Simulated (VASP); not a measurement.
Runs of VASP 6.6.1 on ZrTaS3. The structure is that of space group Pm-3m (No. 221), or close to it. The cells are those of the table. The cell was generated, and may not be a known phase.

| task | spin | cell | k mesh | cutoff (eV) | gap on the mesh (eV) | pressure (GPa) | moment (μB) |
| --- | --- | --- | --- | --- | --- | --- | --- |
| single point | collinear | a = 4.734 Å, 5 atoms | 8 × 8 × 8 | 520 | none | 0.0 | (a) |
| single point | collinear | a = 4.718 Å, 5 atoms | 4 × 4 × 4 | 520 | none | 0.0 | 0.00 |
| relaxation of cell and atoms | off | relaxed from a = 4.743, b = 4.743, c = 4.641 Å, 5 atoms | 4 × 4 × 4 | 600 | - | 0.0 | - |
| single point | off | a = 4.743, b = 4.743, c = 4.641 Å, 5 atoms | 6 × 6 × 2 | 520 | none | 0.2 | - |
| single point | off | a = 4.723, b = 4.723, c = 4.707 Å, 5 atoms | 4 × 4 × 4 | 520 | none | 0.0 | - |

Alike in all rows: level PBE; potentials or basis VASP PAW PBE potentials, release 64 (Zr_sv, Ta_pv, S); smearing gaussian 0.1 eV.

Estimate the missing entries.

(a) 1.76.

Caveats: some runs use coarse meshes; spin-orbit coupling is left out, which moves the levels of the heavy elements; an odd number of electrons without spin polarisation forces a metal (at least some runs); a magnetic or distorted state may lie lower (at least some runs); the highest band isn't always empty, so the run may have too few bands (at least some runs).

A k mesh can miss the band edges, and the runs leave out spin-orbit coupling on Ta, Zr.

A gap of «none» marks levels without a gap at the run's occupations.

Wall-clock times with 5 atoms in the input: PBE single point (4 runs), 1.7 to 7.1 min each; PBE cell relaxation, 6.5 min. They ran on one MPI rank of Intel Xeon 8259CL. Launch command: `mpirun -np 1 vasp_std > vasp.out`. This isn't a like-for-like benchmark. The hosts were shared, so the times are rough.

Follow-up:

There is a warning in the output of one of the VASP runs behind these results (ZrTaS3, PBE, 4×4×4 mesh):

```
Your highest band is occupied at some k-points! Unless you are
performing a calculation for an insulator or semiconductor, without
unoccupied bands, you have included TOO FEW BANDS!! Please increase
the parameter NBANDS in file INCAR to ensure that the highest band
is unoccupied at all k-points. It is always recommended to include
a few unoccupied bands to accelerate the convergence of
molecular-dynamics runs (even for insulators or semiconductors),
since the presence of unoccupied bands improves wavefunction
prediction and helps to suppress 'band-crossings'.
```

With 24 bands the highest one wasn't always empty. A run without an empty band can't tell whether further states should be occupied, and if they should, its results are off.

So the calculation was run again with this line in the INCAR, all else as before:

```
NBANDS = 34
```

The warning no longer appears.

|  | first run | second run |
| --- | --- | --- |
| relaxed length of the first cell vector (Å) | 4.723 | 4.721 |

Here the values hardly move, which could only be known by checking.

Both runs used VASP 6.6.1, the later one in a build with local bug fixes. The second took 168 s on one core of an Intel Xeon 6975P-C, on a shared host.
